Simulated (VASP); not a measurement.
# C (Graphite) with r2SCAN + rVV10: from relaxation to properties, part 6 of 6

How well does r2SCAN + rVV10 reproduce what experiment finds for C (Graphite)? The cell is relaxed first, and properties follow on it. Left out of this account: 1 further run (core levels: core levels are not valid at this level). The start is a cell from a database of measured crystal structures.

VASP 6.6.1; r2SCAN with rVV10; plane waves and PAW (C).

So far. Step 4 (Bands along the symmetry lines (r2SCAN + rVV10)): There is no gap at this level; the bands overlap by 0.04 eV. Step 5 (Total and projected DOS (r2SCAN + rVV10)): The finer mesh and the other smearing move the Fermi level by +0.29 eV from the 10×10×4 run, one measure of the sampling error in the zero of the bands above. Of the states within 0.3 eV of the Fermi level, the largest shares in the PAW spheres are C p 51 %. The relaxed cell has a = 2.457, c = 6.695 Å (conventional setting).

The database entry behind the starting cell differs from later determinations by our own check (0.1 to 0.3 % short, probably kX units), so it need not match the best structure at ambient conditions.

### 6. Vibrations at Γ (r2SCAN + rVV10) (continued)

Parts of OUTCAR (step 6):

```text
   k-points           NKPTS =    176   k-points in BZ     NKDIM =    176   number of bands    NBANDS=     14

   NELECT =      16.0000    total number of electrons

 E-fermi :   4.6956

 k-point     1 :       0.0000    0.0000    0.0000
  band No.  band energies     occupation
    ...
      4      -2.3088      2.00000
      5       1.4934      2.00000
      6       1.4934      2.00000
      7       1.5134      2.00000
      8       1.5134      2.00000
      9       9.0306      0.00000
     10      13.4000      0.00000
     11      13.4000      0.00000
     12      13.4562      0.00000
     13      13.4562      0.00000
    ...

  Total        0.0195721      0.0195721     -0.0587177     -0.0000000      0.0000000      0.0000000
  in kB        0.8956331      0.8956331     -2.6869685     -0.0000000      0.0000000      0.0000000
  external PRESSURE =      -0.2985674 kB  Pullay stress =       0.0000000 kB

 POSITION                                       TOTAL-FORCE (eV/Angst)
 -----------------------------------------------------------------------------------
      0.00000      0.00000      5.02159        -0.000000      0.000000     -0.253156
      0.00000      0.00000      1.67386         0.000000     -0.000000     -0.003998
     -0.00000      1.41871      5.00659         0.000000     -0.000000      0.259684
      1.22864      0.70935      1.67386        -0.000000     -0.000000     -0.002529
 -----------------------------------------------------------------------------------
    total drift:                                0.000000      0.000000      0.000299

  FREE ENERGIE OF THE ION-ELECTRON SYSTEM (eV)
  ---------------------------------------------------
  free  energy   TOTEN  =       -39.4302684908 eV

  energy  without entropy=      -39.4302684908  energy(sigma->0) =      -39.43026849

 Eigenvectors and eigenvalues of the dynamical matrix
 ----------------------------------------------------

   1 f  =   48.088958 THz   302.151837 2PiTHz 1604.074989 cm-1   198.879862 meV
             X         Y         Z           dx          dy          dz
      0.000000  0.000000  5.021593    -0.357915    0.349131   -0.000000
      0.000000  0.000000  1.673864    -0.357915    0.349131   -0.000000
     -0.000000  1.418706  5.021593     0.357921   -0.349137    0.000000
      1.228635  0.709353  1.673864     0.357921   -0.349137    0.000000

   2 f  =   48.088958 THz   302.151837 2PiTHz 1604.074989 cm-1   198.879862 meV
             X         Y         Z           dx          dy          dz
      0.000000  0.000000  5.021593    -0.349131   -0.357915   -0.000000
      0.000000  0.000000  1.673864    -0.349131   -0.357915    0.000000
     -0.000000  1.418706  5.021593     0.349137    0.357921    0.000000
      1.228635  0.709353  1.673864     0.349137    0.357921   -0.000000

   3 f  =   47.850858 THz   300.655806 2PiTHz 1596.132805 cm-1   197.895157 meV
             X         Y         Z           dx          dy          dz
      0.000000  0.000000  5.021593     0.358063   -0.349275   -0.000000
      0.000000  0.000000  1.673864    -0.358063    0.349275   -0.000000
     -0.000000  1.418706  5.021593    -0.357774    0.348993    0.000000
      1.228635  0.709353  1.673864     0.357774   -0.348993    0.000000

   4 f  =   47.850858 THz   300.655806 2PiTHz 1596.132805 cm-1   197.895157 meV
             X         Y         Z           dx          dy          dz
      0.000000  0.000000  5.021593    -0.349275   -0.358063    0.000000
      0.000000  0.000000  1.673864     0.349275    0.358063   -0.000000
     -0.000000  1.418706  5.021593     0.348993    0.357774   -0.000000
      1.228635  0.709353  1.673864    -0.348993   -0.357774    0.000000

   5 f  =   26.429696 THz   166.062680 2PiTHz  881.599777 cm-1   109.304392 meV
             X         Y         Z           dx          dy          dz
      0.000000  0.000000  5.021593    -0.000000    0.000000   -0.500312
      0.000000  0.000000  1.673864     0.000000   -0.000000   -0.500312
     -0.000000  1.418706  5.021593     0.000000   -0.000000    0.499687
      1.228635  0.709353  1.673864     0.000000   -0.000000    0.499687

   6 f  =   26.309710 THz   165.308783 2PiTHz  877.597459 cm-1   108.808168 meV
             X         Y         Z           dx          dy          dz
      0.000000  0.000000  5.021593    -0.000000   -0.000000   -0.498915
      0.000000  0.000000  1.673864     0.000000    0.000000    0.498915
     -0.000000  1.418706  5.021593     0.000000    0.000000    0.501083
      1.228635  0.709353  1.673864     0.000000    0.000000   -0.501083

   7 f  =    4.025441 THz    25.292589 2PiTHz  134.274242 cm-1    16.647877 meV
             X         Y         Z           dx          dy          dz
      0.000000  0.000000  5.021593    -0.000000   -0.000000   -0.501083
      0.000000  0.000000  1.673864     0.000000    0.000000    0.501083
     -0.000000  1.418706  5.021593    -0.000000   -0.000000   -0.498915
      1.228635  0.709353  1.673864     0.000000    0.000000    0.498915

   8 f  =    1.258032 THz     7.904450 2PiTHz   41.963438 cm-1     5.202801 meV
             X         Y         Z           dx          dy          dz
      0.000000  0.000000  5.021593     0.358536   -0.348210    0.000000
      0.000000  0.000000  1.673864    -0.358536    0.348210    0.000000
     -0.000000  1.418706  5.021593     0.358825   -0.348491    0.000000
      1.228635  0.709353  1.673864    -0.358825    0.348491    0.000000

   9 f  =    1.258032 THz     7.904450 2PiTHz   41.963438 cm-1     5.202801 meV
             X         Y         Z           dx          dy          dz
      0.000000  0.000000  5.021593    -0.348210   -0.358536    0.000000
      0.000000  0.000000  1.673864     0.348210    0.358536   -0.000000
     -0.000000  1.418706  5.021593    -0.348491   -0.358825    0.000000
      1.228635  0.709353  1.673864     0.348491    0.358825   -0.000000

  10 f/i=    0.000397 THz     0.002495 2PiTHz    0.013244 cm-1     0.001642 meV
             X         Y         Z           dx          dy          dz
      0.000000  0.000000  5.021593    -0.496411    0.059832    0.000000
      0.000000  0.000000  1.673864    -0.496411    0.059832    0.000000
     -0.000000  1.418706  5.021593    -0.496403    0.059831    0.000000
      1.228635  0.709353  1.673864    -0.496403    0.059831    0.000000

  11 f/i=    0.000397 THz     0.002495 2PiTHz    0.013244 cm-1     0.001642 meV
             X         Y         Z           dx          dy          dz
      0.000000  0.000000  5.021593     0.059832    0.496411    0.000000
      0.000000  0.000000  1.673864     0.059832    0.496411    0.000000
     -0.000000  1.418706  5.021593     0.059831    0.496403    0.000000
      1.228635  0.709353  1.673864     0.059831    0.496403    0.000000

  12 f/i=    0.016521 THz     0.103802 2PiTHz    0.551066 cm-1     0.068323 meV
             X         Y         Z           dx          dy          dz
      0.000000  0.000000  5.021593    -0.000000    0.000000   -0.499687
      0.000000  0.000000  1.673864    -0.000000    0.000000   -0.499687
     -0.000000  1.418706  5.021593    -0.000000    0.000000   -0.500312
      1.228635  0.709353  1.673864    -0.000000    0.000000   -0.500312

 ELASTIC MODULI CONTR FROM IONIC RELAXATION (kBar)
 Direction    XX          YY          ZZ          XY          YZ          ZX
 --------------------------------------------------------------------------------
 XX        -223.6706    223.6706     -0.0000      0.0000     -0.0000      0.0000
 YY         223.6706   -223.6706      0.0000      0.0000      0.0000     -0.0000
 ZZ          -0.0000      0.0000     -0.0000      0.0000     -0.0000      0.0000
 XY           0.0000      0.0000      0.0000   -223.6706      0.0000     -0.0000
 YZ          -0.0000      0.0000     -0.0000      0.0000     -0.0000      0.0000
 ZX           0.0000     -0.0000      0.0000     -0.0000      0.0000     -0.0000
 --------------------------------------------------------------------------------

[... 8 parts as in an earlier step ...]

[... 8 further parts left out ...]
```

CONTCAR:

```
C
   1.00000000000000
     2.4572707736999999    0.0000000000000000    0.0000000000000000
    -1.2286353869000000    2.1280589139999999    0.0000000000000000
     0.0000000000000000    0.0000000000000000    6.6954573818999998
  C
     4
Direct
     0.0000000000000000    0.0000000000000000    0.7500000000000000
     0.0000000000000000    0.0000000000000000    0.2500000000000000
     0.3333333332999970    0.6666666667000029    0.7477596750835050
     0.6666666667000030    0.3333333332999970    0.2500000000000000
```

The last energy, forces, stress and levels in OUTCAR belong to the last displaced cell, not to the cell of POSCAR.

This step gave:

```yaml
bands: 14
irreducible_k_points: 176
pressure_of_the_cell: -0.02398 GPa
largest_force_of_the_cell: 0 eV/Å
```

Transverse limit, no LO-TO splitting. Modes at Γ:

| mode | frequency (cm⁻¹) | symmetry |
| --- | --- | --- |
| 1 | -0.6 | acoustic |
| 2 | 0.0 | acoustic |
| 3 | 0.0 | acoustic |
| 4 | 42.0 | E2g |
| 5 | 42.0 | E2g |
| 6 | 134.3 | Bg |
| 7 | 877.6 | Bg |
| 8 | 881.6 | A2u |
| 9 | 1596.1 | E2g |
| 10 | 1596.1 | E2g |
| 11 | 1604.1 | E1u |
| 12 | 1604.1 | E1u |

Displacements in mode 5 (42.0 cm⁻¹), the largest set to 1:
```
C1   1.00 -0.97  0.00
C2  -1.00  0.97  0.00
C3   1.00 -0.97  0.00
C4  -1.00  0.97  0.00
```

Displacements in mode 10 (1596.1 cm⁻¹), the largest set to 1:
```
C1   1.00 -0.98  0.00
C2  -1.00  0.98  0.00
C3  -1.00  0.97  0.00
C4   1.00 -0.97  0.00
```

The three acoustic modes lie within 0.6 cm⁻¹ of zero, and all others are real. By the characters of their eigenvectors the optical modes sort into (cm⁻¹) Raman active: E2g 42, E2g 1596; infrared active: A2u 882, E1u 1604; silent: Bg 134, Bg 878. B labels carry no number here, since it depends on the setting of the axes. With a centre of inversion no mode is active in both.

### 7. Outcome

- relaxed volume: 8.753 Å³/atom
- relaxed conventional cell a, b, c: 2.457, 2.457, 6.695 Å; angles 90.0, 90.0, 120.0°
- space group after relaxing, within 0.02 Å: P6_3/mmc (No. 194)
- band gap: none; bands overlap by 0.04 eV
- DOS at the Fermi level: 0.00171 states/eV/cell
- highest zone-centre mode: 1604 cm⁻¹

What this shows: With r2SCAN + rVV10, C (Graphite) relaxes to 8.753 Å³/atom in space group P6_3/mmc (held by the symmetry of the run) and has bands that overlap by only 0.04 eV (a semimetal, or a small gap that this level closes). Against the listed cell the volume lies +0.1 % (a +0.1 %, c under 0.05 %). Bands along the symmetry lines (r2SCAN + rVV10): Of the bands kept, 2 cross the Fermi level on this path. Vibrations at Γ (r2SCAN + rVV10): The highest mode in this list at Γ lies at 1604.1 cm⁻¹. Modes at Γ alone can't show that the crystal is stable at other wave vectors. No search among competing phases was made, and a listed structure need not be the one stable at ambient conditions. All values are for a static lattice at zero temperature.

Comparison with the measured values:

| quantity | measured | r2SCAN with rVV10 |
| --- | --- | --- |
| lattice constant a (Å) | 2.462 | 2.457 (-0.2 %) |
| lattice constant c (Å) | 6.707 | 6.695 (-0.2 %) |
| Raman mode, low-frequency E2g mode … (cm⁻¹) | 42 | 42 (-0.1 %) |
| infrared mode, A2u mode at Gamma (cm⁻¹) | 867 | 882 (+1.7 %) |
| infrared mode, E1u IR-active mode at Gamma (cm⁻¹) | 1588 | 1604 (+1.0 %) |

Measured values from arxiv:2002.05975 (2020), arxiv:cond-mat/0510783 (2005) and arxiv:0705.2418 (2007).

**Verdict.** Measured modes were matched to the nearest mode of that symmetry; at r2SCAN with rVV10, 3 of them have a partner, and the computed frequencies miss them by 0.9 % on average (mean signed +0.9 %), which is good agreement. The lattice constant a is off by -0.2 %: good agreement. The lattice constant c is off by -0.2 %: good agreement. The grades are ours: good and fair within 0.7 and 1.5 % for the lattice constant a, 0.8 and 2 % for the lattice constant c, 3 and 7 % for the Raman mode and 3 and 7 % for the infrared mode. For lattice constants, Raman mode and infrared mode the calculation has a static lattice, without zero-point motion or thermal expansion (measured at up to 300 K).

Measured cost of this study's runs, whether or not they are used above (VASP, r2SCAN+rVV10, C, 4 atoms, cutoff 520 eV), all on 4 MPI ranks of Intel Xeon Platinum 8488C (Sapphire Rapids), shared host:

| run | k-mesh | wall time |
| --- | --- | --- |
| cell relaxation | 10×10×4 | 51 s |
| SCF | 10×10×4 | 16 s |
| SCF and bands | 10×10×4 | 67 s |
| SCF and DOS | 15×15×5 | 55 s |
| finite displacements | 20×20×7 | 16 min |

### Rerun: too coarse a k mesh for a metal's density of states

The curve of the density-of-states run of C at r2SCAN with rVV10 comes from a 15×15×5 mesh. Graphite's carriers sit in very thin pockets along the zone's edge K-H, far narrower than that mesh's spacing, so it can't count them.

Below, "first run" is the density-of-states run of C at r2SCAN with rVV10, whose input and log are not printed here. The reruns have denser meshes. Changes from the first run's INCAR to the rerun's:

```diff
-KPAR = 4
```

The rerun's KPOINTS:

```
Automatic mesh
0
Gamma
150 150 12
0 0 0
```

KPAR sets how the ranks divide the work, and VASP may round the number of bands up to suit it. Started by `mpirun -np 8 vasp_std`, the last run ends with:

```text
DAV:  10    -0.394314539733E+02   -0.19350E-04   -0.18993E-05793128   0.238E-02    0.277E-02
Total rVV10 correction in eV:      0.3118617    16.1851674
DAV:  11    -0.394314632439E+02   -0.92706E-05   -0.24109E-06785376   0.902E-03    0.536E-03
Total rVV10 correction in eV:      0.3119342    16.1851674
DAV:  12    -0.394314641112E+02   -0.86729E-06   -0.30314E-07664176   0.326E-03
Total rVV10 correction in eV:      0.3119369    16.1851674
Total rVV10 correction in eV:      0.3119366    16.1851674
   1 F= -.39431464E+02 E0= -.39431464E+02  d E =0.000000E+00
```

The runs side by side (densities are for the whole cell):

| run | k mesh | density of states at the Fermi level (states/eV) | wall time |
| --- | --- | --- | --- |
| first run | 15×15×5 | 0.0017 | 55 s on 4 ranks |
| the same again | 15×15×5 | 0.0017 | 97 s on 4 ranks |
| test | 30×30×12 | 0.0023 | 7.8 min on 4 ranks |
| test | 60×60×12 | 0.0040 | 19 min on 8 ranks |
| test | 90×90×12 | 0.0053 | 33 min on 16 ranks |
| test | 120×120×12 | 0.0074 | 44 min on 16 ranks |
| rerun | 150×150×12 | 0.0133 | 1.7 h on 8 ranks |

The series doesn't settle: the density of states at the Fermi level moves further with each row. So the rerun isn't a converged value either, and only shows that the first one can't be used. The first run was on 4 MPI ranks of Intel Xeon Platinum 8488C (Sapphire Rapids), shared host. The later ones used another build of VASP 6.6.1, on AMD EPYC (Zen 3 and Zen 4) in virtual machines on shared hosts, so their times compare only roughly.

The density of states at the Fermi level goes from 0.0017 to 0.0133 states/eV. Fine structure of the first curve, above all near the Fermi level, shouldn't be read as the material's.

[Lines on the potential files, build, host, timing and source positions are cut from VASP's logs without a mark.]

[Logs are printed without paths, hosts, clocks, repeated set-up lines and the standing remarks that a program may print on its own settings, such as how far it seeks lower states.]

[Hosts, paths, dates, database ids (printed as entryN), source tags and the programs' standing remarks are cut or masked in the printed files.]

[A measured line is paired with the nearest computed mode of its activity, which favours agreement.]

[In band tables of VASP the shares of atoms and orbitals are scaled to a sum of 1 inside the atoms' spheres.]
